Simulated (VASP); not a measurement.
A run of VASP 6.6.1 is set up as follows.

File INCAR:

```
ALGO = Normal
EDIFF = 1E-6
ENCUT = 520
GGA = PE
ISIF = 2
ISMEAR = 0
ISPIN = 2
LASPH = T
LCHARG = T
LELF = T
LMAXMIX = 4
LORBIT = 11
LREAL = F
LVHAR = T
LWAVE = F
MAGMOM = 4 4 4 4 4 4 3 3 3 3
NBANDS = 57
NELM = 150
PREC = Accurate
SIGMA = 0.1
```

File KPOINTS:

```
k-points
0
Gamma
  6 6 1
```

File POSCAR:

```
Fe3Co2
1.0
    2.5086239373      0.0000000000      0.0000000000
   -1.2543119687      2.1725320583      0.0000000000
    0.0000000000      0.0000000000     21.2624474825
Fe Co
6 4
Direct
    0.3333333333      0.6666666667      0.7500000000
    0.3333333333      0.6666666667      0.1472361282
    0.3333333333      0.6666666667      0.3527638718
    0.6666666667      0.3333333333      0.8527638718
    0.6666666667      0.3333333333      0.2500000000
    0.6666666667      0.3333333333      0.6472361282
    0.3333333333      0.6666666667      0.9530502880
    0.3333333333      0.6666666667      0.5469497120
    0.6666666667      0.3333333333      0.0469497120
    0.6666666667      0.3333333333      0.4530502880
```

Potentials or basis: VASP PAW PBE potentials, release 64 (Fe, Co).

The run is started by

```sh
$ cat potpaw_PBE.64/Fe/POTCAR potpaw_PBE.64/Co/POTCAR > POTCAR
$ mpirun -np 1 vasp_std > vasp.out
```

Q: What does it give for the pressure?

A: -0.5 GPa.

Q: Estimate the largest force.

A: 0.005 eV/Å.

Q: Predict the net moment.

A: 22.05 μB per cell.

Stress tensor (GPa, compression positive):
```
-0.41  0.00  0.00
 0.00 -0.41  0.00
 0.00  0.00 -0.79
```

Caveat: the k points lie up to 0.48 Å⁻¹ apart; the highest band isn't always empty, so the run may have too few bands.

Cost: the PBE single point behind this (10 atoms in its input) took 7.2 min of wall time on one MPI rank of Intel Xeon 8259CL. The host was shared with other jobs.

A second look at the settings:

There is a warning in the output of the VASP run above:

```
Your highest band is occupied at some k-points! Unless you are
performing a calculation for an insulator or semiconductor, without
unoccupied bands, you have included TOO FEW BANDS!! Please increase
the parameter NBANDS in file INCAR to ensure that the highest band
is unoccupied at all k-points. It is always recommended to include
a few unoccupied bands to accelerate the convergence of
molecular-dynamics runs (even for insulators or semiconductors),
since the presence of unoccupied bands improves wavefunction
prediction and helps to suppress 'band-crossings'.
```

With 57 bands the highest one wasn't always empty. A run without an empty band can't tell whether further states should be occupied, and if they should, its results are off.

The run was repeated with this line in the INCAR, all else as before:

```
NBANDS = 80
```

The warning no longer appears.

|  | first run | second run |
| --- | --- | --- |
| energy per atom, σ → 0 (eV) | -7.6608 | -7.6665 |
| pressure (GPa) | -0.54 | -0.24 |
| size of the cell's net moment (μB) | 22.05 | 22.22 |

With the change the net moment rises by 0.17 μB and the energy per atom falls by 0.0057 eV. As far as this setting goes, the second run's values are the better ones. The other settings and the input cell are as before, and weren't tested.

Both runs used VASP 6.6.1, the later one in a build with local bug fixes that don't change this comparison. The second took 205 s on one core of an Intel Xeon 6975P-C, on a shared host.
